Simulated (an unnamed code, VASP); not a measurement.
# GaN: VASP beside the unnamed code

Wanted: the spread between two codes on one cell, functional and k mesh. The cell is taken from a series of runs on this material, whose earlier steps may have relaxed, scaled, displaced or heated it; both programs get it as it stands.

Method: plane waves, with VASP 6.6.1 beside it; G0W0 gap at HSE06 form with 60 % exact exchange, screening 0.2078 1/A, in the unnamed code.

**1. The starting structure**

It takes space group F-43m (No. 216, cubic). The conventional cell has a = 4.507 Å, b = 4.507 Å, c = 4.507 Å, α = 90.00°, β = 90.00°, γ = 90.00°. Nearest to Ga lie 4 N at 1.95 Å. Nearest to N lie 4 Ga at 1.95 Å. Farther neighbours and most contacts between anions are not listed.

Structure file:

```cif
data_structure
_symmetry_space_group_name_H-M 'F-43m'
_symmetry_Int_Tables_number 216
_cell_length_a 4.5070
_cell_length_b 4.5070
_cell_length_c 4.5070
_cell_angle_alpha 90.000
_cell_angle_beta 90.000
_cell_angle_gamma 90.000
_cell_volume 91.55
loop_
_atom_site_label
_atom_site_type_symbol
_atom_site_symmetry_multiplicity
_atom_site_Wyckoff_symbol
_atom_site_fract_x
_atom_site_fract_y
_atom_site_fract_z
_atom_site_occupancy
Ga1 Ga 4 a 0.00000 0.00000 0.00000 1
N1 N 4 c 0.25000 0.25000 0.25000 1
```

**2. VASP: G0W0 gap, HSE06 form with 60 % exact exchange, screening 0.2078 1/A**

Quasiparticle shifts depend on high empty states and on the cores, so they are the hardest test of two PAW sets.

Lines of VASP's logs that name or quote its potential files are left out.

The run reads the wave functions of an earlier VASP run, which isn't shown here.

Contents of INCAR:

```
SYSTEM = GaN
PREC = Accurate
ENCUT = 450
ISMEAR = 0
SIGMA = 0.01
LREAL = .FALSE.
LHFCALC = .TRUE.
AEXX = 0.25
GGA = PE
HFSCREEN = 0.2
LASPH = .TRUE.
NBANDS = 104
PRECFOCK = Fast
ALGO = EVGW0
NELMGW = 1
ENCUTGW = 150
NOMEGA = 64
NBANDSGW = 24
LWAVE = .FALSE.
LCHARG = .FALSE.
```

Contents of POSCAR:

```
GaN
1.0
    0.0000000000      2.2535006075      2.2535006075
    2.2535006075      0.0000000000      2.2535006075
    2.2535006075      2.2535006075      0.0000000000
Ga N
1 1
Direct
    0.0000000000      0.0000000000      0.0000000000
    0.7500000000      0.7500000000      0.7500000000
```

Contents of KPOINTS:

```
Automatic mesh
0
Gamma
8 8 8
0 0 0
```

The projector-augmented-wave data sets are Ga_d_GW and N_GW (PBE family, release 64).

On the command line:

```console
> mpirun -np 8 vasp_std
```

Numbers of over 12 decimals in the logs are rounded to 6 here.

The log of the run:

```text
[banner, memory and clock lines left out]
running    8 mpi-ranks, on    1 nodes
 distrk:  each k-point on    8 cores,    1 groups
 distr:  one band on    1 cores,    8 groups

 POSCAR found type information on POSCAR GaN
 POSCAR found :  2 types and       2 ions
|                                                                             |
|           W    W    AA    RRRRR   N    N  II  N    N   GGGG   !!!           |
|           W    W   A  A   R    R  NN   N  II  NN   N  G    G  !!!           |
|           W    W  A    A  R    R  N N  N  II  N N  N  G       !!!           |
|           W WW W  AAAAAA  RRRRR   N  N N  II  N  N N  G  GGG   !            |
|           WW  WW  A    A  R   R   N   NN  II  N   NN  G    G                |
|           W    W  A    A  R    R  N    N  II  N    N   GGGG   !!!           |
|                                                                             |
|     For optimal performance we recommend to set                             |
|       NCORE = 2 up to number-of-cores-per-socket                            |
|     NCORE specifies how many cores store one orbital (NPAR=cpu/NCORE).      |
|     This setting can greatly improve the performance of VASP for DFT.       |
|     The default, NCORE=1 might be grossly inefficient on modern             |
|     multi-core architectures or massively parallel machines. Do your [...]  |
|     Unfortunately you need to use the default for GW and RPA                |
|     calculations (for HF NCORE is supported but not extensively tested      |
|     yet).                                                                   |
|                                                                             |

|                                                                             |
|           W    W    AA    RRRRR   N    N  II  N    N   GGGG   !!!           |
|           W    W   A  A   R    R  NN   N  II  NN   N  G    G  !!!           |
|           W    W  A    A  R    R  N N  N  II  N N  N  G       !!!           |
|           W WW W  AAAAAA  RRRRR   N  N N  II  N  N N  G  GGG   !            |
|           WW  WW  A    A  R   R   N   NN  II  N   NN  G    G                |
|           W    W  A    A  R    R  N    N  II  N    N   GGGG   !!!           |
|                                                                             |
|     The default for ENCUTGWSOFT is different in this version of VASP.       |
|     please manually set ENCUTGWSOFT =150 in the INCAR file.                 |
|                                                                             |

 LDA part: xc-table for (Slater+PW92), standard interpolation
 found WAVECAR, reading the header
 POSCAR, INCAR and KPOINTS ok, starting setup
 FFT: planning ... GRIDC
 FFT: planning ... GRID_SOFT
 FFT: planning ... GRID
 reading WAVECAR
 the WAVECAR file was read successfully
 initial charge from wavefunction

 The Fermi energy was updated, please check that it is located mid-gap
 values below the HOMO (VB) or above the LUMO (CB) will cause erroneous energies
 E-fermi :   5.7570

 calculate exact exchange contribution
 the WAVEDER file was read successfully
energies w=
    0.000    0.000    0.543    0.000    1.085    0.000    1.624    0.000
    2.160    0.000    2.691    0.000    3.217    0.000    3.736    0.000
    4.249    0.000    4.756    0.000    5.255    0.000    5.747    0.000
    6.233    0.000    6.712    0.000    7.185    0.000    7.653    0.000
    8.115    0.000    8.574    0.000    9.029    0.000    9.482    0.000
    9.932    0.000   10.383    0.000   10.833    0.000   11.285    0.000
   11.739    0.000   12.196    0.000   12.659    0.000   13.128    0.000
   13.604    0.000   14.090    0.000   14.586    0.000   15.096    0.000
   15.619    0.000   16.160    0.000   16.721    0.000   17.303    0.000
   17.911    0.000   18.548    0.000   19.218    0.000   19.926    0.000
   20.677    0.000   21.477    0.000   22.333    0.000   23.255    0.000
   24.253    0.000   25.338    0.000   26.528    0.000   27.838    0.000
   29.292    0.000   30.919    0.000   32.755    0.000   34.844    0.000
   37.246    0.000   40.042    0.000   43.339    0.000   47.286    0.000
   52.098    0.000   58.092    0.000   65.763    0.000   75.918    0.000
   89.979    0.000  110.700    0.000  144.211    0.000  207.465    0.000
 responsefunction array rank=     120
 LDA part: xc-table for (Slater+PW92), standard interpolation

 allocating   8 responsefunctions rank=   120
 shmem allocating  64 responsefunctions rank=   120
 response function shared by NCSHMEM nodes    1
 Doing            8  frequencies on each core in blocks of           64
NQ=   1    0.0000    0.0000    0.0000,
|.........|.........|.........|.........|.........|.........|.........|.........
 performed       1020000 updates of chi_q(r,r)
 total number of BLAS operations        104.22 Gflops
NQ=   2    0.1250    0.0000    0.0000,
|.........|.........|.........|.........|.........|.........|.........|.........
 performed       2734000 updates of chi_q(r,r)
 total number of BLAS operations        227.99 Gflops
NQ=   3    0.2500    0.0000    0.0000,
|.........|.........|.........|.........|.........|.........|.........|.........
 performed       4448000 updates of chi_q(r,r)
 total number of BLAS operations        359.69 Gflops
NQ=   4    0.3750    0.0000    0.0000,
|.........|.........|.........|.........|.........|.........|.........|.........
 performed       6162000 updates of chi_q(r,r)
 total number of BLAS operations        491.40 Gflops
NQ=   5    0.5000    0.0000    0.0000,
|.........|.........|.........|.........|.........|.........|.........|.........
 performed       7596000 updates of chi_q(r,r)
 total number of BLAS operations        584.36 Gflops
NQ=   6    0.1250    0.1250    0.0000,
|.........|.........|.........|.........|.........|.........|.........|.........
 performed       9270000 updates of chi_q(r,r)
 total number of BLAS operations        710.38 Gflops
NQ=   7    0.2500    0.1250    0.0000,
|.........|.........|.........|.........|.........|.........|.........|.........
 performed      12002000 updates of chi_q(r,r)
 total number of BLAS operations        899.45 Gflops
NQ=   8    0.3750    0.1250    0.0000,
|.........|.........|.........|.........|.........|.........|.........|.........
 performed      14734000 updates of chi_q(r,r)
 total number of BLAS operations       1072.61 Gflops
NQ=   9    0.5000    0.1250    0.0000,
|.........|.........|.........|.........|.........|.........|.........|.........
 performed      17466000 updates of chi_q(r,r)
 total number of BLAS operations       1269.90 Gflops
NQ=  10   -0.3750    0.1250    0.0000,
|.........|.........|.........|.........|.........|.........|.........|.........
 performed      20198000 updates of chi_q(r,r)
 total number of BLAS operations       1467.19 Gflops
NQ=  11   -0.2500    0.1250    0.0000,
|.........|.........|.........|.........|.........|.........|.........|.........
 performed      22930000 updates of chi_q(r,r)
 total number of BLAS operations       1664.48 Gflops
NQ=  12   -0.1250    0.1250    0.0000,
|.........|.........|.........|.........|.........|.........|.........|.........
 performed      25183000 updates of chi_q(r,r)
 total number of BLAS operations       1827.17 Gflops
NQ=  13    0.2500    0.2500    0.0000,
|.........|.........|.........|.........|.........|.........|.........|.........
 performed      26857000 updates of chi_q(r,r)
 total number of BLAS operations       1963.80 Gflops
NQ=  14    0.3750    0.2500    0.0000,
|.........|.........|.........|.........|.........|.........|.........|.........
 performed      29589000 updates of chi_q(r,r)
 total number of BLAS operations       2148.82 Gflops
NQ=  15    0.5000    0.2500    0.0000,
|.........|.........|.........|.........|.........|.........|.........|.........
 performed      32321000 updates of chi_q(r,r)
 total number of BLAS operations       2354.51 Gflops
NQ=  16   -0.3750    0.2500    0.0000,
|.........|.........|.........|.........|.........|.........|.........|.........
 performed      35053000 updates of chi_q(r,r)
 total number of BLAS operations       2560.19 Gflops
NQ=  17   -0.2500    0.2500    0.0000,
|.........|.........|.........|.........|.........|.........|.........|.........
 performed      37306000 updates of chi_q(r,r)
 total number of BLAS operations       2716.10 Gflops
NQ=  18    0.3750    0.3750    0.0000,
|.........|.........|.........|.........|.........|.........|.........|.........
 performed      38980000 updates of chi_q(r,r)
 total number of BLAS operations       2829.47 Gflops
NQ=  19    0.5000    0.3750    0.0000,
|.........|.........|.........|.........|.........|.........|.........|.........
 performed      41712000 updates of chi_q(r,r)
 total number of BLAS operations       3035.15 Gflops
NQ=  20   -0.3750    0.3750    0.0000,
|.........|.........|.........|.........|.........|.........|.........|.........
 performed      43965000 updates of chi_q(r,r)
 total number of BLAS operations       3219.04 Gflops
NQ=  21    0.5000    0.5000    0.0000,
|.........|.........|.........|.........|.........|.........|.........|.........
 performed      45264000 updates of chi_q(r,r)
 total number of BLAS operations       3307.06 Gflops
NQ=  22    0.3750    0.2500    0.1250,
|.........|.........|.........|.........|.........|.........|.........|.........
 performed      48276000 updates of chi_q(r,r)
 total number of BLAS operations       3506.60 Gflops
NQ=  23    0.5000    0.2500    0.1250,
|.........|.........|.........|.........|.........|.........|.........|.........
 performed      51707000 updates of chi_q(r,r)
 total number of BLAS operations       3749.16 Gflops
NQ=  24   -0.3750    0.2500    0.1250,
|.........|.........|.........|.........|.........|.........|.........|.........
 performed      54539000 updates of chi_q(r,r)
 total number of BLAS operations       3957.99 Gflops
NQ=  25    0.5000    0.3750    0.1250,
|.........|.........|.........|.........|.........|.........|.........|.........
 performed      57551000 updates of chi_q(r,r)
 total number of BLAS operations       4189.41 Gflops
NQ=  26   -0.3750    0.3750    0.1250,
|.........|.........|.........|.........|.........|.........|.........|.........
 performed      60982000 updates of chi_q(r,r)
 total number of BLAS operations       4458.46 Gflops
NQ=  27   -0.2500    0.3750    0.1250,
|.........|.........|.........|.........|.........|.........|.........|.........
 performed      63814000 updates of chi_q(r,r)
 total number of BLAS operations       4662.96 Gflops
NQ=  28   -0.3750    0.5000    0.1250,
|.........|.........|.........|.........|.........|.........|.........|.........
 performed      66072000 updates of chi_q(r,r)
 total number of BLAS operations       4843.63 Gflops
NQ=  29   -0.2500    0.5000    0.2500,
|.........|.........|.........|.........|.........|.........|.........|.........
 performed      67726000 updates of chi_q(r,r)
 total number of BLAS operations       4975.97 Gflops
 resolving degeneracies of screened two electron integrals

 calculate QP shifts <psi_nk| G(iteration)W_0 |psi_nk>: iteration 1
 entering main loop
```

OUTCAR, selected parts (step 2):

```text
ion  position               nearest neighbor table
   1  0.000  0.000  0.000-   2 1.95   2 1.95   2 1.95   2 1.95
   2  0.750  0.750  0.750-   1 1.95   1 1.95   1 1.95   1 1.95

  LATTYP: Found a face centered cubic cell.
 ALAT       =     4.5070012150

 Subroutine GETGRP returns: Found 24 space group operations
 (whereof 24 operations were pure point group operations)

The static configuration has the point symmetry T_d .

 Found     29 irreducible k-points:

   k-points           NKPTS =     29   k-points in BZ     NKDIM =    512   number of bands    NBANDS=    104

   dimension x,y,z NGX =    24 NGY =   24 NGZ =   24
   dimension x,y,z NGXF=    48 NGYF=   48 NGZF=   48

   ENCUT  =  450.0 eV  33.07 Ry    5.75 a.u.   5.51  5.51  5.51*2*pi/ulx,y,z

   NELECT =      18.0000    total number of electrons

  energy-cutoff  :      450.00
  volume of cell :       22.89
      direct lattice vectors                 reciprocal lattice vectors
     0.000000000  2.253500607  2.253500607    -0.221877020  0.221877020  0.221877020
     2.253500607  0.000000000  2.253500607     0.221877020 -0.221877020  0.221877020
     2.253500607  2.253500607  0.000000000     0.221877020  0.221877020 -0.221877020

 k-points in reciprocal lattice and weights: Automatic mesh
   0.00000000  0.00000000  0.00000000       0.002
   0.12500000  0.00000000  0.00000000       0.016
   0.25000000  0.00000000  0.00000000       0.016
   0.37500000  0.00000000  0.00000000       0.016
   0.50000000  0.00000000  0.00000000       0.008
   0.12500000  0.12500000  0.00000000       0.012
   0.25000000  0.12500000  0.00000000       0.047
   0.37500000  0.12500000  0.00000000       0.047
   0.50000000  0.12500000  0.00000000       0.047
[...]
-0.37500000  0.50000000  0.12500000       0.023
  -0.25000000  0.50000000  0.25000000       0.012

 E-fermi :   5.7570

 QP shifts <psi_nk| G(iteration)W_0 |psi_nk>: iteration 1
 for sc-GW calculations column KS-energies equals QP-energies in previous step
 and V_xc(KS)=  KS-energies - (<T + V_ion + V_H > + <T+V_H+V_ion>^1  + <V_x>^1)
 k-point   1 :       0.0000    0.0000    0.0000
  band No.  KS-energies  QP-energies   sigma(KS)   V_xc(KS)     V^pw_x(r,r')   Z            occupation Imag(sigma)
    ...
      6     -11.0488     -12.0457     -26.6098     -25.3152     -35.3509       0.7700       2.0000       0.1108
      7       4.2630       4.2072     -18.5457     -18.4757     -21.2701       0.7987       2.0000       0.0499
      8       4.2630       4.2072     -18.5457     -18.4757     -21.2701       0.7987       2.0000       0.0499
      9       4.2630       4.2072     -18.5457     -18.4757     -21.2701       0.7987       2.0000       0.0499
     10       7.2510       7.6682     -12.1677     -12.6706      -8.6850       0.8295       0.0000      -0.0382
     11      16.1976      16.5341     -10.1559     -10.5636      -5.2677       0.8252       0.0000      -0.0779
     12      16.1976      16.5341     -10.1559     -10.5636      -5.2677       0.8252       0.0000      -0.0779
     13      16.1976      16.5341     -10.1559     -10.5636      -5.2677       0.8252       0.0000      -0.0779
    ...

 k-point   2 :       0.1250    0.0000    0.0000
  band No.  KS-energies  QP-energies   sigma(KS)   V_xc(KS)     V^pw_x(r,r')   Z            occupation Imag(sigma)
    ...
      6     -11.0505     -12.0460     -26.6053     -25.3118     -35.3474       0.7696       2.0000       0.1113
      7       2.7045       2.5693     -17.3902     -17.2202     -20.1492       0.7954       2.0000       0.0540
      8       4.0896       4.0206     -18.4150     -18.3286     -21.1673       0.7981       2.0000       0.0504
      9       4.0896       4.0206     -18.4150     -18.3286     -21.1673       0.7981       2.0000       0.0504
     10       8.4036       8.8659     -12.8242     -13.3872      -9.3201       0.8211       0.0000      -0.0382
     11      15.4923      15.8575     -10.4089     -10.8528      -5.5582       0.8228       0.0000      -0.0772
     12      16.4607      16.7967     -10.2758     -10.6848      -5.3152       0.8213       0.0000      -0.0825
     13      16.4607      16.7967     -10.2758     -10.6848      -5.3152       0.8213       0.0000      -0.0825
    ...

 k-point   3 :       0.2500    0.0000    0.0000
  band No.  KS-energies  QP-energies   sigma(KS)   V_xc(KS)     V^pw_x(r,r')   Z            occupation Imag(sigma)
    ...
      6     -10.8121     -11.4528     -23.8742     -23.0325     -32.1845       0.7612       2.0000       0.3345
      7       0.1317      -0.0646     -16.5082     -16.2558     -19.9018       0.7777       2.0000       0.0786
      8       3.7029       3.6095     -18.1517     -18.0345     -20.9644       0.7965       2.0000       0.0518
      9       3.7029       3.6095     -18.1517     -18.0345     -20.9644       0.7965       2.0000       0.0518
     10       9.7385      10.1989     -12.2464     -12.8069      -8.2625       0.8214       0.0000      -0.0482
     11      14.6953      15.0973     -11.3206     -11.8184      -6.4456       0.8074       0.0000      -0.0800
     12      16.6807      16.9935     -10.3404     -10.7238      -5.3349       0.8159       0.0000      -0.0907
     13      16.6807      16.9935     -10.3404     -10.7238      -5.3349       0.8159       0.0000      -0.0907
    ...

 k-point   4 :       0.3750    0.0000    0.0000
  band No.  KS-energies  QP-energies   sigma(KS)   V_xc(KS)     V^pw_x(r,r')   Z            occupation Imag(sigma)
    ...
      6      -9.9440     -10.3444     -22.5319     -22.0037     -30.4872       0.7579       2.0000       0.4325
      7      -2.2087      -2.3923     -15.4451     -15.2016     -19.3567       0.7540       2.0000       0.1246
      8       3.3567       3.2457     -17.9383     -17.7987     -20.8012       0.7946       2.0000       0.0533
      9       3.3567       3.2457     -17.9383     -17.7987     -20.8012       0.7946       2.0000       0.0533
     10      10.2865      10.7238     -11.4321     -11.9603      -7.2778       0.8280       0.0000      -0.0525
     11      14.6151      14.9899     -12.1769     -12.6531      -7.0903       0.7870       0.0000      -0.0903
     12      16.3855      16.6708     -10.2058     -10.5540      -5.3193       0.8194       0.0000      -0.0889
     13      16.3855      16.6708     -10.2058     -10.5540      -5.3193       0.8194       0.0000      -0.0889
    ...

[... 4 further parts left out ...]
```

**Correction: the share of exact exchange, and the frequency grid**

The two programs did not start from the same functional. The comparison was meant to have 60 % exact exchange, as the headings say and as the unnamed code was given, but the INCAR of VASP's run of step 2 has AEXX = 0.25. That is a valid input, so VASP had no reason to object, and the first comparison says nothing about the programs. The ground state, the empty bands and the GW step all have to be run again with the right share.

The frequency grid is coarse too. The input set NOMEGA = 64 and nothing else about the grid, which reaches 207 eV with a spacing of 0.45 eV near 10 eV. Unless CSHIFT is set, fewer frequencies also mean a wider broadening of the response, and a wide broadening shifts the quasiparticle levels.

The rerun takes more frequencies, sets the end of the grid's dense part (OMEGAMAX), and fixes CSHIFT so that grid and broadening can be tested one at a time. After a fresh ground state and empty bands, the GW step runs with these changes:

```diff
-AEXX = 0.25
+AEXX = 0.6
-HFSCREEN = 0.2
+HFSCREEN = 0.2078
-NOMEGA = 64
+NOMEGA = 384
+MAXMEM = 1400
+OMEGAMAX = 30
+CSHIFT = 0.2
```

MAXMEM only caps each rank's memory. Started by `mpirun -np 13 vasp_std`, it gives these band edges in OUTCAR:

```text
 k-point   1 :       0.0000    0.0000    0.0000
  band No.  KS-energies  QP-energies   sigma(KS)   V_xc(KS)     V^pw_x(r,r')   Z            occupation Imag(sigma)
    ...
      9       3.0282       3.8363     -18.6611     -19.6320     -21.2649       0.8323       2.0000       0.0084
     10       7.9453       8.0512     -11.5344     -11.6576      -8.0498       0.8591       0.0000      -0.0309
```

The series that tests it:

| run | NOMEGA | OMEGAMAX (eV) | CSHIFT (eV) | spacing near 10 eV (eV) | gap (eV) |
| --- | --- | --- | --- | --- | --- |
| first run | 64 | default | default | 0.45 | 3.461 |
| with AEXX mended | 64 | default | default | 0.51 | 4.223 |
| test | 192 | 30 | 0.4 | 0.30 | 4.224 |
| test | 192 | 30 | 0.2 | 0.30 | 4.215 |
| rerun | 384 | 30 | 0.2 | 0.15 | 4.215 |

Doubling the grid from 192 to 384 points moves the gap by under 1 meV. Halving the broadening from 0.4 to 0.2 eV moves it by 9 meV. That leaves about 0.02 eV of doubt from the frequency integration. The first run was on 8 MPI ranks of Intel Xeon Platinum 8488C (Sapphire Rapids), shared host. The new runs used another build of VASP 6.6.1, on 13 MPI ranks of AMD EPYC (Zen 4) in a virtual machine, shared host.

The quasiparticle gap on this mesh is 4.21 eV, not 3.46 eV: the first set-up put it 0.75 eV (18 %) too low. Convergence in the bands, the response cutoff and the k mesh is a separate matter, which this test doesn't settle.

(Continued in part 2 of 2.)

[Lines on the potential files, build, host, timing and source positions are cut from VASP's logs without a mark.]

[Logs are printed without paths, hosts, clocks, repeated set-up lines and the standing remarks that a program may print on its own settings, such as how far it seeks lower states.]

[Hosts, paths, dates, database ids (printed as entryN), source tags and the programs' standing remarks are cut or masked in the printed files.]
